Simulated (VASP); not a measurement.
# BeOs3: convergence with the SCF solver and smearing, part 2 of 2

A convergence test on BeOs3: the SCF solver and smearing. The atoms are off their equilibrium sites, so that forces can be compared too. The series runs use PBEsol, on a cell relaxed with PBE. The cell is invented: it takes the structure of a Materials Project entry for MgRh3 (space group 44 there), with all of its atoms replaced by other elements, volume scaled by an estimate. It may not be a known or stable phase.

VASP 6.6.1, plane waves and PAW; the level of theory is named at each step.

Still holding for the runs below: The k-mesh is coarse for a metal.

So far. Step 16 (Smearing: ISMEAR = -1, SIGMA = 0.2): Against the run before the energy at zero width moves by +0.99 meV an atom and the pressure by +0.62 GPa, after 15 cycles in 72 s. The entropy term T·S comes to 94.16 meV an atom in size.

The structure was built from a prototype and need not be the compound's stable phase.

## 18. Smearing: ISMEAR = 1, SIGMA = 0.01

Contents of INCAR:

```
SYSTEM = BeOs3
PREC = Accurate
ENCUT = 400
EDIFF = 1E-06
NELM = 100
ISMEAR = 1
SIGMA = 0.01
LREAL = .FALSE.
ALGO = Normal
GGA = PS
LORBIT = 11
LWAVE = .FALSE.
LCHARG = .FALSE.
KPAR = 2
ISIF = 2
```

Contents of POSCAR:

```
BeOs3
1.0
   -1.3664569133      4.3516864410      2.2734699165
    1.3664569133     -4.3516864410      2.2734699165
    1.3664569133      4.3516864410     -2.2734699165
Os Be
3 1
Direct
    0.7281230000      0.0025310000      0.7418340000
    0.2645100000     -0.0014330000      0.2696020000
    0.6890260000      0.6871380000     -0.0003980000
    0.1554780000      0.6490780000      0.4984420000
```

Contents of KPOINTS:

```
Automatic mesh
0
Gamma
5 8 7
0 0 0
```

PAW data sets: Os and Be (PBE family, release 64).

On the command line:

```bash
> mpirun -np 2 vasp_std
```

It took 67 s on 2 MPI ranks of AMD EPYC 9R14 (Zen 4), shared host; peak memory 0.46 GiB.

Against the first of the series the energy at zero width moves by -0.01 meV an atom while the pressure stays within 0.01 GPa, after 15 cycles in 67 s. The entropy term T·S comes to 0.01 meV an atom in size.

## 19. Smearing: ISMEAR = 1, SIGMA = 0.05

Edit INCAR of step 18 so:

```diff
@@ -6,3 +6,3 @@
 ISMEAR = 1
-SIGMA = 0.01
+SIGMA = 0.05
 LREAL = .FALSE.
```

POSCAR is that of step 18.

KPOINTS is that of step 18.

On the command line:

```bash
> mpirun -np 2 vasp_std
```

Elapsed: 68 s, on 2 MPI ranks; peak memory 0.45 GiB.

Against the run before the energy at zero width moves by +0.01 meV an atom while the pressure stays within 0.01 GPa, after 15 cycles in 68 s. The entropy term T·S comes to 0.10 meV an atom in size.

## 20. Smearing: ISMEAR = 1, SIGMA = 0.1

Edit INCAR of step 19 so:

```diff
@@ -6,3 +6,3 @@
 ISMEAR = 1
-SIGMA = 0.05
+SIGMA = 0.1
 LREAL = .FALSE.
```

POSCAR is that of step 19.

KPOINTS is that of step 19.

On the command line:

```bash
> mpirun -np 2 vasp_std
```

The job ended after 67 s (2 MPI ranks; peak memory 0.46 GiB; 2.2 min of CPU time).

Against the run before the energy at zero width moves by -0.09 meV an atom while the pressure stays within 0.01 GPa, after 15 cycles in 67 s. The entropy term T·S comes to 0.02 meV an atom in size.

## 21. Smearing: ISMEAR = 1, SIGMA = 0.2

Edit INCAR of step 20 so:

```diff
@@ -6,3 +6,3 @@
 ISMEAR = 1
-SIGMA = 0.1
+SIGMA = 0.2
 LREAL = .FALSE.
```

POSCAR is that of step 20.

KPOINTS is that of step 20.

On the command line:

```bash
> mpirun -np 2 vasp_std
```

Elapsed: 70 s, on 2 MPI ranks; peak memory 0.46 GiB.

Against the run before the energy at zero width stays within 0.01 meV an atom; the pressure moves by -0.01 GPa, after 15 cycles in 70 s. The entropy term T·S comes to 0.49 meV an atom in size.

## 22. Smearing: ISMEAR = 1, SIGMA = 0.5

Edit INCAR of step 21 so:

```diff
@@ -6,3 +6,3 @@
 ISMEAR = 1
-SIGMA = 0.2
+SIGMA = 0.5
 LREAL = .FALSE.
```

POSCAR is that of step 21.

KPOINTS is that of step 21.

On the command line:

```bash
> mpirun -np 2 vasp_std
```

Run time: 68 s. Hardware: 2 MPI ranks; peak memory 0.45 GiB; 2.2 min of CPU time.

Against the run before the energy at zero width moves by +0.27 meV an atom and the pressure by -0.02 GPa, after 15 cycles in 68 s. The entropy term T·S comes to 3.63 meV an atom in size.

## 23. Smearing: ISMEAR = -5

Edit INCAR of step 22 so:

```diff
@@ -5,4 +5,4 @@
 NELM = 100
-ISMEAR = 1
-SIGMA = 0.5
+ISMEAR = -5
+SIGMA = 0.05
 LREAL = .FALSE.
```

POSCAR is that of step 22.

KPOINTS is that of step 22.

On the command line:

```bash
> mpirun -np 2 vasp_std
```

It took 66 s on 2 MPI ranks; peak memory 0.45 GiB.

With tetrahedra the forces and stress of a metal are not exact derivatives of the energy.

Against the first of the series the energy at zero width moves by -0.09 meV an atom and the pressure by +0.02 GPa, after 15 cycles in 66 s.

## 24. The smearing series as a table

This step: convergence of PBEsol results with the smearing; plane waves and PAW; invented cell (VASP 6.6.1).

This step runs nothing: it gathers the runs above.

One cell and one 5×8×7 mesh. Free energy against width, by row:

| Fermi-Dirac width σ (eV) | free energy less that at the narrowest width (meV/atom) |
| --- | --- |
| 0.01 | 0 |
| 0.05 | -2.65 |
| 0.1 | -11 |
| 0.2 | -45.78 |
| 0.5 | -298 |

Differences are taken from the run with ISMEAR = -1, SIGMA = 0.01. Results of the series, by row:

| setting | status | energy less the reference (meV/atom) | pressure (GPa) | largest force difference (meV/Å) | SCF cycles | wall time (s) |
| --- | --- | --- | --- | --- | --- | --- |
| ISMEAR = -1, SIGMA = 0.01 | converged | 0 | -8.407 | 0 | 15 | 71 |
| ISMEAR = -1, SIGMA = 0.05 | converged | -0.06951 | -8.367 | 21.73 | 15 | 70 |
| ISMEAR = -1, SIGMA = 0.1 | converged | 0.1799 | -8.215 | 34.27 | 15 | 72 |
| ISMEAR = -1, SIGMA = 0.2 | converged | 1.174 | -7.6 | 115.7 | 15 | 72 |
| ISMEAR = -1, SIGMA = 0.5 | converged | 3.1 | -3.341 | 559.6 | 16 | 75 |
| ISMEAR = 1, SIGMA = 0.01 | converged | -0.005322 | -8.409 | 10.82 | 15 | 67 |
| ISMEAR = 1, SIGMA = 0.05 | converged | 0.001295 | -8.408 | 4.768 | 15 | 68 |
| ISMEAR = 1, SIGMA = 0.1 | converged | -0.0877 | -8.408 | 15.73 | 15 | 67 |
| ISMEAR = 1, SIGMA = 0.2 | converged | -0.08295 | -8.421 | 26.53 | 15 | 70 |
| ISMEAR = 1, SIGMA = 0.5 | converged | 0.185 | -8.436 | 63.66 | 15 | 68 |
| ISMEAR = -5 | converged | -0.08789 | -8.386 | 38.31 | 15 | 66 |

## 25. Summary of results

| Item | Value |
| --- | --- |
| fewest SCF cycles | ALGO = Normal (15) |
| most SCF cycles among converged runs | IMIX = 1, AMIX = 0.2 (32) |
| spread of the pressure over the SCF solver | 0.0363 GPa |
| spread of the energy over the SCF solver | 2.8e-4 meV/atom |
| spread of the pressure over the smearing | 5.10 GPa |
| spread of the energy over the smearing | 3.19 meV/atom |

What this shows: All SCF solvers that converged agree within 0.05 meV an atom. No setting beats the 72 s of ALGO = Normal by a fifth or more; the slowest converged run is IMIX = 1, AMIX = 0.2, at 2.2 min. On a shared host such times are rough. The usual rule keeps the entropy term T·S under 1 meV an atom, which holds, of the widths tried, up to 0.01 eV for Fermi-Dirac and 0.2 eV for first-order Methfessel-Paxton. That rule is made for Methfessel-Paxton; with the other schemes the zero-width estimate is the energy to use. Farthest in energy from the narrowest smearing lies ISMEAR = -1, SIGMA = 0.5 (+3.1 meV an atom, +5.07 GPa, 559.6 meV/Å in forces). On a fixed mesh a narrow width is not the exact answer for a metal: it samples the Fermi surface more noisily. ALGO = Damped did not finish or converge.

## Rerun: too few bands and LASPH was left off

The run discussed here is from an earlier part, so its input isn't shown above.

The log of the single point of BeOs3 at PBEsol with SIGMA = 0.5 and ISMEAR = -1 has this warning:

```text
 -----------------------------------------------------------------------------
|                                                                             |
|           W    W    AA    RRRRR   N    N  II  N    N   GGGG   !!!           |
|           W    W   A  A   R    R  NN   N  II  NN   N  G    G  !!!           |
|           W    W  A    A  R    R  N N  N  II  N N  N  G       !!!           |
|           W WW W  AAAAAA  RRRRR   N  N N  II  N  N N  G  GGG   !            |
|           WW  WW  A    A  R   R   N   NN  II  N   NN  G    G                |
|           W    W  A    A  R    R  N    N  II  N    N   GGGG   !!!           |
|                                                                             |
|     Your highest band is occupied at some k-points! Unless you are          |
|     performing a calculation for an insulator or semiconductor, without     |
|     unoccupied bands, you have included TOO FEW BANDS!! Please increase     |
|     the parameter NBANDS in file INCAR to ensure that the highest band      |
|     is unoccupied at all k-points. It is always recommended to include      |
|     a few unoccupied bands to accelerate the convergence of                 |
|     molecular-dynamics runs (even for insulators or semiconductors),        |
|     since the presence of unoccupied bands improves wavefunction            |
|     prediction and helps to suppress 'band-crossings'.                      |
|                                                                             |
 -----------------------------------------------------------------------------
```

With 17 bands, the top one holds electrons at some k points. With no empty band above it, the run can't tell whether further states should hold some too. If they should, the Fermi level and all that follows from it are off.

The input of the same run doesn't set LASPH, which is off by default. Inside the PAW spheres, exchange and correlation then miss part of what the density's non-spherical shape contributes. That usually matters most for d and f shells, such as those of Os, and VASP doesn't warn of it.

The rerun has more bands and turns LASPH on. Changes to INCAR:

```diff
+NBANDS = 40
+LASPH = .TRUE.
```

The runs of the test:

| run | bands | LASPH | pressure (GPa) | wall time |
| --- | --- | --- | --- | --- |
| first run | 17 | off | -3.34 | 75 s |
| the same again | 17 | off | -3.34 | 66 s |
| test | 32 | on | -3.29 | 1.8 min |
| rerun | 40 | on | -3.28 | 1.7 min |

The last step of the series changes these results by at most 0.01 GPa, which is about how well the rerun is converged in these settings. The warning on the bands is gone from the rerun's log. The first run was on 2 MPI ranks of AMD EPYC 9R14 (Zen 4), shared host. The new runs used another build of VASP 6.6.1, on 2 MPI ranks of AMD EPYC (Zen 3) in a virtual machine, shared host.

The pressure goes from -3.34 to -3.28 GPa. The other numbers above are still those of the first settings.

[Lines on the potential files, build, host, timing and source positions are cut from VASP's logs without a mark.]

[Logs are printed without paths, hosts, clocks, repeated set-up lines and the standing remarks that a program may print on its own settings, such as how far it seeks lower states.]

[Hosts, paths, dates, database ids (printed as entryN), source tags and the programs' standing remarks are cut or masked in the printed files.]

[In band tables of VASP the shares of atoms and orbitals are scaled to a sum of 1 inside the atoms' spheres.]
